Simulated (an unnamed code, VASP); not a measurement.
# SnTeSe in two plane-wave programs

Aim: how closely do two programs agree when they are given the same cell, functional and k mesh? The cell is taken from a series of runs on this material, whose earlier steps may have relaxed, scaled, displaced or heated it; both programs get it as it stands.

Main program and level: unnamed code; plane waves, with VASP 6.6.1 beside it; PBE.

## 1. The starting structure

The cell holds 3 atoms: 1 Sn, 1 Se and 1 Te. Cell: a = 3.913 Å, b = 3.913 Å, c = 30.000 Å, α = 90.0°, β = 90.0°, γ = 120.0°. Vacuum lies along c.

## 2. VASP: zone-centre phonons, PBE, pair 1

Second derivatives magnify differences that forces hide, and they need a tight electronic threshold.

Lines of VASP's logs that name or quote its potential files are left out.

Input file INCAR:

```
SYSTEM = SnTeSe
PREC = Accurate
ENCUT = 500
EDIFF = 1E-08
NELM = 120
ISMEAR = 1
SIGMA = 0.2
LREAL = .FALSE.
ALGO = Normal
GGA = PE
NBANDS = 19
LORBIT = 11
LWAVE = .FALSE.
LCHARG = .FALSE.
ISIF = 2
LDIPOL = .TRUE.
IDIPOL = 3
DIPOL = 0.5 0.5 0.332
LVHAR = .TRUE.
IBRION = 8
LASPH = .TRUE.
GGA_COMPAT = .FALSE.
NELMDL = -8
KPAR = 2
```

Input file POSCAR:

```
SnTeSe
1.0
    3.9127600331      0.0000000000      0.0000000000
   -1.9563800165      3.3885495876      0.0000000000
    0.0000000000      0.0000000000     30.0000000000
Sn Se Te
1 1 1
Direct
    0.0000000000      0.0000000000      0.3355929058
    0.3333333333      0.6666666667      0.3882739387
    0.6666666667      0.3333333333      0.2727998221
```

Input file KPOINTS:

```
Automatic mesh
0
Gamma
12 12 1
0 0 0
```

Potentials, in the order of the species: Sn_d, Se and Te (PBE family, release 64).

Command:

```console
$ mpirun -np 2 vasp_std
```

Numbers of over 12 decimals in the logs are rounded to 6 here.

Output:

```text
[banner, memory and clock lines left out]
running    2 mpi-ranks, on    1 nodes
 distrk:  each k-point on    1 cores,    2 groups
 distr:  one band on    1 cores,    1 groups

 POSCAR found type information on POSCAR SnSeTe
 POSCAR found :  3 types and       3 ions
 LDA part: xc-table for (Slater+PW92), standard interpolation
 POSCAR, INCAR and KPOINTS ok, starting setup
 FFT: planning ... GRIDC
 FFT: planning ... GRID_SOFT
 FFT: planning ... GRID
 WAVECAR not read
 entering main loop
       N       E                     dE             d eps       ncg     rms          rms(c)
DAV:   1     0.166895467637E+03    0.16690E+03   -0.10021E+04   874   0.970E+02
DAV:   2     0.708033278057E+01   -0.15982E+03   -0.15581E+03   968   0.210E+02
DAV:   3    -0.106303309564E+02   -0.17711E+02   -0.17630E+02   950   0.820E+01
DAV:   4    -0.111566250636E+02   -0.52629E+00   -0.52520E+00  1007   0.169E+01
DAV:   5    -0.111682292497E+02   -0.11604E-01   -0.11604E-01  1069   0.230E+00
DAV:   6    -0.111683602092E+02   -0.13096E-03   -0.13096E-03  1056   0.225E-01
DAV:   7    -0.111683653652E+02   -0.51561E-05   -0.51564E-05  1078   0.391E-02
DAV:   8    -0.111683654485E+02   -0.83282E-07   -0.83018E-07  1083   0.502E-03    0.601E+00
DAV:   9    -0.110064766713E+02    0.16189E+00   -0.57772E-01   960   0.602E+00    0.359E+00
DAV:  10    -0.110090573225E+02   -0.25807E-02   -0.45703E-01   881   0.370E+00    0.972E-01
DAV:  11    -0.109920662496E+02    0.16991E-01   -0.18938E-01   853   0.190E+00    0.330E-01
DAV:  12    -0.109907265703E+02    0.13397E-02   -0.89963E-03   873   0.746E-01    0.223E-01
DAV:  13    -0.109906847241E+02    0.41846E-04   -0.28774E-03   886   0.244E-01    0.118E-01
DAV:  14    -0.109906099258E+02    0.74798E-04   -0.13182E-03   920   0.170E-01    0.452E-02
[...]
DAV:  24    -0.109908679519E+02   -0.36856E-05   -0.62307E-08   745   0.615E-04    0.541E-04
DAV:  25    -0.109908695410E+02   -0.15891E-05   -0.35645E-08   782   0.514E-04    0.310E-04
DAV:  26    -0.109908706940E+02   -0.11530E-05   -0.18608E-08   734   0.536E-04    0.276E-04
DAV:  27    -0.109908710442E+02   -0.35027E-06   -0.19364E-09   803   0.224E-04    0.278E-04
DAV:  28    -0.109908712267E+02   -0.18247E-06   -0.81359E-10   746   0.173E-04    0.666E-05
DAV:  29    -0.109908712676E+02   -0.40915E-07    0.10477E-09   791   0.708E-05    0.511E-05
DAV:  30    -0.109908712941E+02   -0.26500E-07    0.10587E-09   714   0.500E-05    0.434E-05
DAV:  31    -0.109908712968E+02   -0.26321E-08    0.12411E-09   634   0.198E-05
   1 F= -.10990871E+02 E0= -.10990837E+02  d E =-.102367E-03
 Linear response reoptimize wavefunctions to high precision
DAV:   1    -0.109908713008E+02   -0.40582E-08    0.12288E-09   699   0.247E-05
DAV:   2    -0.109908713009E+02   -0.10914E-09    0.12431E-09   595   0.828E-06
DAV:   3    -0.109908713009E+02    0.70941E-10    0.12520E-09   508   0.427E-06
 Linear response DOF=           6
 Linear response progress:
  Degree of freedom:   1/  6
       N       E                     dE             d eps       ncg     rms          rms(c)
RMM:   1    -0.209321736814E+00   -0.20932E+00    0.66867E-01  3326   0.128E+01
RMM:   2    -0.214763816078E+00   -0.54421E-02   -0.14222E-02  5102   0.886E-01    0.740E-02
RMM:   3    -0.214691932453E+00    0.71884E-04   -0.12209E-03  5589   0.239E-01    0.389E-02
RMM:   4    -0.214478213814E+00    0.21372E-03   -0.11459E-04  5714   0.755E-02    0.190E-02
RMM:   5    -0.214363702451E+00    0.11451E-03   -0.19230E-05  5533   0.313E-02    0.465E-03
RMM:   6    -0.214363677282E+00    0.25169E-07   -0.26286E-06  6290   0.118E-02    0.247E-03
RMM:   7    -0.214371650952E+00   -0.79737E-05   -0.42713E-07  6015   0.465E-03    0.213E-04
RMM:   8    -0.214371127147E+00    0.52381E-06   -0.53851E-08  6386   0.197E-03    0.210E-04
RMM:   9    -0.214372327150E+00   -0.12000E-05   -0.46455E-08  6139   0.876E-04    0.231E-05
RMM:  10    -0.214372360371E+00   -0.33222E-07    0.17607E-08  6489   0.409E-04    0.126E-05
RMM:  11    -0.214372340342E+00    0.20030E-07    0.33235E-08  6367   0.203E-04    0.116E-05
RMM:  12    -0.214372339216E+00    0.11259E-08    0.20626E-08  6445   0.107E-04    0.723E-06
[...]
RMM:   5    -0.230326994615E+00    0.76754E-03   -0.21497E-03  1587   0.191E-01    0.565E-02
RMM:   6    -0.230302692667E+00    0.24302E-04   -0.14857E-04  1591   0.623E-02    0.458E-02
RMM:   7    -0.230205247890E+00    0.97445E-04   -0.13976E-04  1394   0.495E-02    0.210E-02
RMM:   8    -0.230216490637E+00   -0.11243E-04   -0.22610E-05  1606   0.209E-02    0.628E-03
RMM:   9    -0.230250721049E+00   -0.34230E-04   -0.36782E-06  1447   0.106E-02    0.416E-03
RMM:  10    -0.230278878437E+00   -0.28157E-04   -0.76227E-06  1389   0.831E-03    0.166E-03
RMM:  11    -0.230290519213E+00   -0.11641E-04   -0.44327E-06  1500   0.545E-03    0.208E-03
RMM:  12    -0.230295986449E+00   -0.54672E-05   -0.11904E-06  1496   0.298E-03    0.111E-03
RMM:  13    -0.230295259709E+00    0.72674E-06   -0.62350E-07  1558   0.167E-03    0.298E-04
RMM:  14    -0.230294412914E+00    0.84679E-06   -0.65982E-07  1511   0.147E-03    0.423E-04
RMM:  15    -0.230293440694E+00    0.97222E-06   -0.32404E-07  1574   0.785E-04    0.276E-04
RMM:  16    -0.230292078428E+00    0.13623E-05   -0.44183E-09  1502   0.615E-04    0.117E-04
[...]
RMM:  11    -0.796025986371E-01    0.20585E-07    0.10086E-08  6220   0.218E-05    0.498E-06
RMM:  12    -0.796026319501E-01   -0.33313E-07   -0.51244E-09  5766   0.946E-06    0.143E-06
RMM:  13    -0.796026355239E-01   -0.35738E-08   -0.23017E-09  5496   0.321E-06    0.686E-07
 first order change of Fermi-energy   0.63453E-04
 force on displaced ion       2 direction 1 :  -2.629  -0.000  -0.000
 Linear response progress:
  Degree of freedom:   4/  6
       N       E                     dE             d eps       ncg     rms          rms(c)
RMM:   1    -0.121902054650E+00   -0.12190E+00    0.44655E-02  1593   0.173E+00
RMM:   2    -0.108113540836E+00    0.13789E-01   -0.97515E-03  1429   0.468E-01    0.187E-01
RMM:   3    -0.106649765425E+00    0.14638E-02   -0.47956E-03  1398   0.264E-01    0.153E-01
RMM:   4    -0.105055399905E+00    0.15944E-02   -0.61815E-04  1299   0.122E-01    0.426E-02
RMM:   5    -0.105076358471E+00   -0.20959E-04   -0.12737E-04  1323   0.495E-02    0.210E-02
RMM:   6    -0.105189778804E+00   -0.11342E-03   -0.12660E-05  1484   0.179E-02    0.108E-02
RMM:   7    -0.105290980261E+00   -0.10120E-03   -0.95331E-06  1456   0.115E-02    0.255E-03
RMM:   8    -0.105299409603E+00   -0.84293E-05   -0.95011E-07  1438   0.368E-03    0.184E-03
RMM:   9    -0.105353794913E+00   -0.54385E-04   -0.19609E-06  1409   0.393E-03    0.857E-04
RMM:  10    -0.105369852434E+00   -0.16058E-04   -0.54798E-07  1324   0.176E-03    0.649E-04
RMM:  11    -0.105384261644E+00   -0.14409E-04   -0.10311E-06  1315   0.216E-03    0.308E-04
RMM:  12    -0.105383822613E+00    0.43903E-06    0.82880E-08  1482   0.725E-04    0.230E-04
RMM:  13    -0.105384447218E+00   -0.62460E-06    0.28804E-08  1360   0.937E-04    0.140E-04
RMM:  14    -0.105383629203E+00    0.81801E-06   -0.29440E-07  1488   0.258E-04    0.652E-05
[...]
RMM:  18    -0.105380759796E+00    0.64032E-07    0.21024E-08  1483   0.357E-05    0.451E-06
RMM:  19    -0.105380772829E+00   -0.13034E-07    0.67171E-10  1467   0.207E-05    0.251E-06
RMM:  20    -0.105380853135E+00   -0.80306E-07   -0.22216E-08  1509   0.898E-06    0.140E-06
RMM:  21    -0.105380984894E+00   -0.13176E-06    0.53561E-09  1316   0.770E-06    0.109E-06
RMM:  22    -0.105381053866E+00   -0.68973E-07    0.15520E-09  1331   0.358E-06    0.522E-07
RMM:  23    -0.105381108186E+00   -0.54320E-07    0.89220E-10  1228   0.303E-06    0.423E-07
RMM:  24    -0.105381118324E+00   -0.10137E-07   -0.98944E-10   994   0.184E-06    0.195E-07
RMM:  25    -0.105381122814E+00   -0.44900E-08   -0.17479E-09   884   0.154E-06    0.817E-08
 first order change of Fermi-energy  -0.69409E+00
 force on displaced ion       2 direction 3 :  -0.000   0.000  -9.035
 Linear response progress:
  Degree of freedom:   5/  6
       N       E                     dE             d eps       ncg     rms          rms(c)
RMM:   1    -0.429231531020E-01   -0.42923E-01    0.28057E-02  6317   0.879E-01
RMM:   2    -0.425851629015E-01    0.33799E-03   -0.19962E-03  4953   0.237E-01    0.549E-02
RMM:   3    -0.426992000182E-01   -0.11404E-03   -0.14134E-04  5500   0.692E-02    0.387E-02
RMM:   4    -0.427954803532E-01   -0.96280E-04   -0.15418E-05  5619   0.254E-02    0.147E-02
RMM:   5    -0.428546887964E-01   -0.59208E-04   -0.24318E-06  5587   0.109E-02    0.254E-03
RMM:   6    -0.428558163122E-01   -0.11275E-05   -0.40376E-07  5666   0.369E-03    0.429E-04
RMM:   7    -0.428560733271E-01   -0.25701E-06   -0.79559E-08  5897   0.995E-04    0.240E-04
RMM:   8    -0.428566293824E-01   -0.55606E-06   -0.11413E-08  5870   0.354E-04    0.601E-05
RMM:   9    -0.428567701856E-01   -0.14080E-06    0.18293E-07  6099   0.130E-04    0.205E-05
RMM:  10    -0.428567963238E-01   -0.26138E-07    0.84877E-08  6053   0.467E-05    0.106E-05
RMM:  11    -0.428567823111E-01    0.14013E-07    0.20307E-08  5712   0.234E-05    0.301E-06
RMM:  12    -0.428567952538E-01   -0.12943E-07   -0.10154E-08  6424   0.836E-06    0.188E-06
RMM:  13    -0.428568047801E-01   -0.95263E-08    0.59576E-09  4980   0.352E-06    0.312E-07
 first order change of Fermi-energy  -0.27256E-04
 force on displaced ion       3 direction 1 :  -1.813  -0.000   0.000
 Linear response progress:
  Degree of freedom:   6/  6
       N       E                     dE             d eps       ncg     rms          rms(c)
RMM:   1    -0.829846266638E-01   -0.82985E-01    0.50208E-02  1582   0.145E+00
RMM:   2    -0.728949353737E-01    0.10090E-01   -0.93409E-03  1448   0.455E-01    0.203E-01
RMM:   3    -0.724270452748E-01    0.46789E-03   -0.59846E-03  1426   0.299E-01    0.178E-01
RMM:   4    -0.700947127940E-01    0.23323E-02   -0.78133E-04  1295   0.125E-01    0.603E-02
RMM:   5    -0.701045664347E-01   -0.98536E-05   -0.14445E-04  1387   0.528E-02    0.248E-02
RMM:   6    -0.701714719076E-01   -0.66905E-04   -0.12371E-05  1493   0.178E-02    0.136E-02
RMM:   7    -0.702724441899E-01   -0.10097E-03   -0.63685E-06  1345   0.107E-02    0.258E-03
RMM:   8    -0.702824828630E-01   -0.10039E-04   -0.10594E-06  1488   0.424E-03    0.167E-03
RMM:   9    -0.703324997237E-01   -0.50017E-04   -0.14958E-06  1366   0.362E-03    0.882E-04
RMM:  10    -0.703484723970E-01   -0.15973E-04   -0.48479E-07  1403   0.167E-03    0.618E-04
RMM:  11    -0.703628182430E-01   -0.14346E-04   -0.80285E-07  1315   0.198E-03    0.243E-04
RMM:  12    -0.703636903502E-01   -0.87211E-06   -0.20358E-07  1505   0.670E-04    0.212E-04
RMM:  13    -0.703640161847E-01   -0.32583E-06   -0.17387E-07  1384   0.906E-04    0.811E-05
RMM:  14    -0.703633295760E-01    0.68661E-06    0.20890E-07  1525   0.335E-04    0.645E-05
[...]
RMM:  19    -0.703604442809E-01    0.10593E-06    0.85804E-09  1447   0.280E-05    0.231E-06
RMM:  20    -0.703604755484E-01   -0.31267E-07   -0.63876E-09  1544   0.761E-06    0.192E-06
RMM:  21    -0.703605589400E-01   -0.83392E-07    0.30240E-09  1287   0.902E-06    0.142E-06
RMM:  22    -0.703605969611E-01   -0.38021E-07   -0.71420E-09  1348   0.367E-06    0.124E-06
RMM:  23    -0.703607023943E-01   -0.10543E-06    0.59045E-11  1308   0.418E-06    0.700E-07
RMM:  24    -0.703607220977E-01   -0.19703E-07   -0.16549E-09   950   0.182E-06    0.296E-07
RMM:  25    -0.703607378029E-01   -0.15705E-07    0.74221E-10   983   0.188E-06    0.138E-07
RMM:  26    -0.703607419575E-01   -0.41546E-08   -0.27871E-10   816   0.132E-06    0.728E-08
 first order change of Fermi-energy  -0.10596E+01
 force on displaced ion       3 direction 3 :  -0.000   0.000  -6.123
 Linear response finished
```

OUTCAR, selected parts (step 2):

```text
ion  position               nearest neighbor table
   1  0.000  0.000  0.336-   2 2.76   2 2.76   2 2.76   3 2.94   3 2.94   3 2.94
   2  0.333  0.667  0.388-   1 2.76   1 2.76   1 2.76
   3  0.667  0.333  0.273-   1 2.94   1 2.94   1 2.94

  LATTYP: Found a hexagonal cell.
 ALAT       =     3.9127600331
 C/A-ratio  =     7.6672220495

 Subroutine GETGRP returns: Found  6 space group operations
 (whereof  6 operations were pure point group operations)

The static configuration has the point symmetry C_3v.

 Found     19 irreducible k-points:

   k-points           NKPTS =     19   k-points in BZ     NKDIM =     19   number of bands    NBANDS=     19

   dimension x,y,z NGX =    30 NGY =   30 NGZ =  224
   dimension x,y,z NGXF=    60 NGYF=   60 NGZF=  448

   ENCUT  =  500.0 eV  36.75 Ry    6.06 a.u.   7.13  7.13 54.70*2*pi/ulx,y,z

   NELECT =      26.0000    total number of electrons

 k-points in reciprocal lattice and weights: Automatic mesh
   0.00000000  0.00000000  0.00000000       0.007
   0.08333333 -0.00000000  0.00000000       0.042
   0.16666667  0.00000000  0.00000000       0.042
   0.25000000 -0.00000000  0.00000000       0.042
   0.33333333 -0.00000000  0.00000000       0.042
   0.41666667 -0.00000000  0.00000000       0.042
   0.50000000 -0.00000000  0.00000000       0.021
   0.08333333  0.08333333  0.00000000       0.042
   0.16666667  0.08333333  0.00000000       0.083
[...]
0.33333333  0.25000000  0.00000000       0.083
   0.33333333  0.33333333  0.00000000       0.014

 dipolmoment           0.000000      0.000000      0.026464 electrons x Angstroem

 average (electrostatic) potential at core
       1-110.1010       2 -60.9861       3 -96.8728

  Total        1.0451942      1.0451942      0.0331613      0.0000000     -0.0000000     -0.0000000
  in kB        4.2100696      4.2100696      0.1335745      0.0000000     -0.0000000     -0.0000000
  external PRESSURE =       2.8512379 kB  Pullay stress =       0.0000000 kB

  energy-cutoff  :      500.00
  volume of cell :      397.76
      direct lattice vectors                 reciprocal lattice vectors
     3.912760033  0.000000000  0.000000000     0.255574068  0.147555757  0.000000000
    -1.956380017  3.388549588  0.000000000     0.000000000  0.295111514  0.000000000
     0.000000000  0.000000000 30.000000000     0.000000000  0.000000000  0.033333333

 POSITION                                       TOTAL-FORCE (eV/Angst)
 -----------------------------------------------------------------------------------
      0.00000      0.00000     10.06779        -0.000000      0.000000     -0.005967
     -0.00000      2.25903     11.64822         0.000000     -0.000000      0.015967
      1.95638      1.12952      8.18399        -0.000000      0.000000     -0.010000
 -----------------------------------------------------------------------------------
    total drift:                               -0.000000     -0.000000     -0.001736

 Eigenvectors and eigenvalues of the dynamical matrix
 ----------------------------------------------------

   1 f  =    6.281943 THz    39.470612 2PiTHz  209.543065 cm-1    25.980017 meV
             X         Y         Z           dx          dy          dz
      0.000000  0.000000 10.067787    -0.000000   -0.000000   -0.555889
     -0.000000  2.259033 11.648218    -0.000000   -0.000000    0.814661
      1.956380  1.129517  8.183995     0.000000    0.000000    0.165271

   2 f  =    3.793055 THz    23.832464 2PiTHz  126.522680 cm-1    15.686806 meV
             X         Y         Z           dx          dy          dz
      0.000000  0.000000 10.067787    -0.000000   -0.000000    0.299465
     -0.000000  2.259033 11.648218     0.000000    0.000000    0.381735
      1.956380  1.129517  8.183995     0.000000    0.000000   -0.874414

   3 f  =    3.729551 THz    23.433461 2PiTHz  124.404436 cm-1    15.424177 meV
             X         Y         Z           dx          dy          dz
      0.000000  0.000000 10.067787    -0.384082   -0.599017   -0.000000
     -0.000000  2.259033 11.648218     0.371792    0.579849   -0.000000
      1.956380  1.129517  8.183995     0.074802    0.116662    0.000000

   4 f  =    3.729551 THz    23.433461 2PiTHz  124.404436 cm-1    15.424177 meV
             X         Y         Z           dx          dy          dz
      0.000000  0.000000 10.067787    -0.599017    0.384082   -0.000000
     -0.000000  2.259033 11.648218     0.579849   -0.371792   -0.000000
      1.956380  1.129517  8.183995     0.116662   -0.074802    0.000000

   5 f  =    2.339293 THz    14.698213 2PiTHz   78.030423 cm-1     9.674535 meV
             X         Y         Z           dx          dy          dz
      0.000000  0.000000 10.067787    -0.196664   -0.306724    0.000000
     -0.000000  2.259033 11.648218    -0.286289   -0.446507    0.000000
      1.956380  1.129517  8.183995     0.413156    0.644373    0.000000

   6 f  =    2.339293 THz    14.698213 2PiTHz   78.030423 cm-1     9.674535 meV
             X         Y         Z           dx          dy          dz
      0.000000  0.000000 10.067787    -0.306724    0.196664    0.000000
     -0.000000  2.259033 11.648218    -0.446507    0.286289    0.000000
      1.956380  1.129517  8.183995     0.644373   -0.413156    0.000000

   7 f/i=    0.014595 THz     0.091704 2PiTHz    0.486840 cm-1     0.060360 meV
             X         Y         Z           dx          dy          dz
      0.000000  0.000000 10.067787    -0.346424    0.490809   -0.000000
     -0.000000  2.259033 11.648218    -0.284971    0.403742   -0.000000
      1.956380  1.129517  8.183995    -0.362365    0.513393   -0.000000

   8 f/i=    0.014595 THz     0.091704 2PiTHz    0.486840 cm-1     0.060360 meV
             X         Y         Z           dx          dy          dz
      0.000000  0.000000 10.067787    -0.490809   -0.346424   -0.000000
     -0.000000  2.259033 11.648218    -0.403742   -0.284971   -0.000000
      1.956380  1.129517  8.183995    -0.513393   -0.362365   -0.000000

   9 f/i=    1.299875 THz     8.167355 2PiTHz   43.359160 cm-1     5.375848 meV
             X         Y         Z           dx          dy          dz
      0.000000  0.000000 10.067787     0.000000    0.000000   -0.775441
     -0.000000  2.259033 11.648218     0.000000    0.000000   -0.436584
      1.956380  1.129517  8.183995     0.000000    0.000000   -0.456164

 ELASTIC MODULI CONTR FROM IONIC RELAXATION (kBar)
 Direction    XX          YY          ZZ          XY          YZ          ZX
 --------------------------------------------------------------------------------
 XX         -53.6447    -33.4066    -74.6242     -0.0000     14.4211      0.0000
 YY         -33.4066    -53.6447    -74.6242     -0.0000    -14.4211     -0.0000
 ZZ         -74.6242    -74.6242   -160.3279     -0.0000     -0.0000      0.0000
 XY          -0.0000     -0.0000     -0.0000    -10.1191     -0.0000     25.6749
 YZ          14.4211    -14.4211     -0.0000     -0.0000    -32.0085     -0.0000
 ZX           0.0000     -0.0000      0.0000     25.6749     -0.0000    -84.4665
 --------------------------------------------------------------------------------

 vacuum level on the upper side and lower side of the slab         2.469         2.108
```

Energies printed during the response cycles are not total energies of the cell.

## Correction: the dipole correction in a response run

The input of VASP's phonon run in step 2 combines linear response (IBRION = 8) with the dipole correction (LDIPOL). VASP doesn't warn of that, but in this version the combination can spoil the modes that move atoms along the normal. The modes show it: a free slab can be moved in any direction at no cost, so three of them must be zero, yet only two lie within 10 cm⁻¹ of zero.

The rerun leaves the dipole correction out. Changes to INCAR:

```diff
-LDIPOL = .TRUE.
-IDIPOL = 3
-DIPOL = 0.5 0.5 0.332
-LVHAR = .TRUE.
-KPAR = 2
+KPAR = 8
```

KPAR shares the k points among the ranks. The runs of the test:

| run | LDIPOL |
| --- | --- |
| first run | on |
| rerun | off |
| finite displacements | on |

The modes in cm⁻¹, with imaginary ones negative and each column sorted, so that a row need not be the same vibration throughout:

| no. | first run | rerun | finite displacements |
| --- | --- | --- | --- |
| 1 | -43.4 | -0.5 | -0.3 |
| 2 | -0.5 | -0.5 | -0.3 |
| 3 | -0.5 | -0.3 | -0.2 |
| 4 | 78.0 | 78.0 | 78.0 |
| 5 | 78.0 | 78.0 | 78.0 |
| 6 | 124.4 | 124.4 | 124.2 |
| 7 | 124.4 | 124.4 | 124.2 |
| 8 | 126.5 | 131.0 | 131.0 |
| 9 | 209.5 | 214.8 | 215.0 |

Finite displacements (IBRION = 6) are an independent check, and do work with the dipole correction. Row by row, the rerun and that check differ by at most 0.3 cm⁻¹. The first run was on 2 MPI ranks of Intel Xeon 6975P-C (Granite Rapids), shared host. The new runs used another build of VASP 6.6.1, on 8 MPI ranks of AMD EPYC (Zen 3) in a virtual machine, shared host.

Row by row, the first run and the rerun differ most at no. 1 (-43.4 against -0.5 cm⁻¹) and no. 9 (209.5 against 214.8 cm⁻¹). These values supersede the first ones. Other numbers and conclusions above still rest on the first settings, and may be off too.

(Continued in part 2 of 2.)

[Lines on the potential files, build, host, timing and source positions are cut from VASP's logs without a mark.]

[Logs are printed without paths, hosts, clocks, repeated set-up lines and the standing remarks that a program may print on its own settings, such as how far it seeks lower states.]

[Hosts, paths, dates, database ids (printed as entryN), source tags and the programs' standing remarks are cut or masked in the printed files.]

[VASP runs that did not converge can be left out without a line of their own.]
